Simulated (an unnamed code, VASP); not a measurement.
**Two plane-wave programs on Co**

```
Co
1.0
     2.53635   -1.51259    0.00000
     2.53635    1.51259    0.00000
    -1.41668    0.00000    6.56686
Co
4
Cartesian
  0.1146 0.0000 0.6541
  3.5415 0.0000 5.9128
  1.7117 0.0000 3.9401
  1.9443 0.0000 2.6267
```

Alike in both runs: task relaxation of cell and atoms; functional PBE; k mesh 6 × 6 × 4; occupations gaussian, width 0.1 eV; no spin polarisation.

|  | VASP | unnamed code |
| --- | --- | --- |
| version | VASP 6.6.1 | unnamed code |
| potentials or method | VASP PAW PBE potentials, release 64 (Co), cutoff 600 eV | scalar-relativistic, plane waves, PAW |
| valence electrons in the cell | 36 | 68 |

```csv
,VASP,unnamed code,unnamed code less VASP
"gap on the k mesh at the Fermi level, each at its own relaxed structure (eV)",none,none,-
relaxed volume (Å³/atom),10.29,10.33,+0.043
relaxed cell length with the largest relative difference (Å),2.447,2.454,+0.0068
```

A gap of «none» marks a metal or a gap that the smearing closes. VASP's potentials hold 36 valence electrons a cell and the unnamed code's 68, so a difference there can come from the potentials and not from the codes.

The k mesh is coarse, so the values compare programs but aren't converged. Noted on VASP's run: the volume moved by over 15 %; too few bands were computed for a metal, which may touch its energy and stress.

Checking the settings:

There is a warning in the output of the VASP run above:

```
Your highest band is occupied at some k-points! Unless you are
performing a calculation for an insulator or semiconductor, without
unoccupied bands, you have included TOO FEW BANDS!! Please increase
the parameter NBANDS in file INCAR to ensure that the highest band
is unoccupied at all k-points. It is always recommended to include
a few unoccupied bands to accelerate the convergence of
molecular-dynamics runs (even for insulators or semiconductors),
since the presence of unoccupied bands improves wavefunction
prediction and helps to suppress 'band-crossings'.
```

With 22 bands the highest one wasn't always empty. A run without an empty band can't tell whether further states should be occupied, and if they should, its results are off.

The run was repeated with this line in the INCAR, all else as before:

```
NBANDS = 31
```

The warning no longer appears.

|  | first run | second run |
| --- | --- | --- |
| relaxed volume per atom (Å³) | 10.29 | 10.29 |
| relaxed length of the first cell vector (Å) | 2.447 | 2.448 |

Here the values hardly move, which could only be known by checking.

Both runs used VASP 6.6.1, the later one in a build with local bug fixes.
